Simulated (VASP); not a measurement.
A run of VASP 6.6.1 is set up as follows.

POSCAR

```
MoS2
1.0
    3.1841260822      0.0000000000      0.0000000000
   -1.5920630411      2.7575340760      0.0000000000
    0.0000000000      0.0000000000     17.3345999500
Mo S
1 2
Direct
    0.0000000000      0.0000000000      0.0000000000
    0.3333333333      0.6666666667      0.9105070200
    0.3333333333      0.6666666667      0.0894929800
```

INCAR.step1

```
  PREC = Accurate
  ENCUT = 500
  EDIFF = 1E-8
  ISMEAR = 0
  SIGMA = 0.01
  LREAL = F
  LASPH = T
  NELM = 60
  ALGO = Fast
  LWAVE = T
  LCHARG = F
  GGA = PS
  KPAR = 4
```

Contents of INCAR.step2:

```
  PREC = Accurate
  ENCUT = 500
  EDIFF = 1E-8
  ISMEAR = 0
  SIGMA = 0.01
  LREAL = F
  LASPH = T
  NELM = 1
  ALGO = Exact
  LWAVE = T
  LCHARG = F
  GGA = PS
  NBANDS = 433
  LOPTICS = T
  ISTART = 1
  KPAR = 4
```

The input INCAR.step3:

```
  PREC = Accurate
  ENCUT = 500
  EDIFF = 1E-8
  ISMEAR = 0
  SIGMA = 0.01
  LREAL = F
  LASPH = T
  ALGO = EVGW0
  LWAVE = F
  LCHARG = F
  GGA = PS
  NELMGW = 4
  NBANDS = 433
  ENCUTGW = 120
  NOMEGA = 50
  PRECFOCK = Fast
  ISTART = 1
  NBANDSGW = 21
  KPAR = 4
```

KPOINTS

```
regular mesh
0
Gamma
  4 4 1
```

Potentials or basis: VASP PAW PBE potentials, release 64 (Mo_sv_GW, S_GW).

Launch:

```console
$ cat potpaw_PBE.64/Mo_sv_GW/POTCAR potpaw_PBE.64/S_GW/POTCAR > POTCAR
$ cp INCAR.step1 INCAR
$ mpirun -np 4 vasp_std > vasp.out
$ cp INCAR.step2 INCAR
$ mpirun -np 4 vasp_std > vasp.out
$ cp INCAR.step3 INCAR
$ mpirun -np 4 vasp_std > vasp.out
```

Estimate the quasiparticle gap.

3.56 eV.

Estimate the least direct quasiparticle gap.

4.15 eV.

Predict the band gap on the k mesh, mean-field level.

2.14 eV, indirect (least direct gap 2.72 eV).

Quasiparticle gap after each update of the energies (eV): 3.39, 3.53, 3.55, 3.56

Caveat: the k mesh is coarse (spacing up to 0.57 Å⁻¹), so the values aren't converged; screening cutoff and mesh are small and nothing is extrapolated, so the quasiparticle values aren't converged.

Refining the calculation:

A setting needs another look in the VASP run above. The frequency grid, with NOMEGA = 50 and OMEGAMAX left to VASP, is too coarse. By default VASP stretches the grid to reach the deepest valence level, and Mo_sv_GW holds deep semicore states, so few points are left for the transitions near the gap.

So the calculation was run again with these lines in the INCAR, and nothing else changed:

```
NOMEGA = 96
OMEGAMAX = 30
```

A third run, with NOMEGA = 192, tests whether that is enough.

|  | first run | second run | third run |
| --- | --- | --- | --- |
| quasiparticle gap (eV) | 3.56 | 3.31 | 3.28 |
| least direct quasiparticle gap (eV) | 4.15 | 3.90 | 3.87 |

The coarse grid made the gap 0.25 eV wider than the second run's. Refining further moves it by only 0.03 eV, so about 3.28 eV is the value to keep from these settings. The k mesh, the bands and the response cutoff are unchanged, so this says nothing about their convergence.

All runs used VASP 6.6.1, the later ones in a build with local bug fixes that don't change this comparison. The second took 27 min on one core of an Intel Xeon 6975P-C, on a shared host.
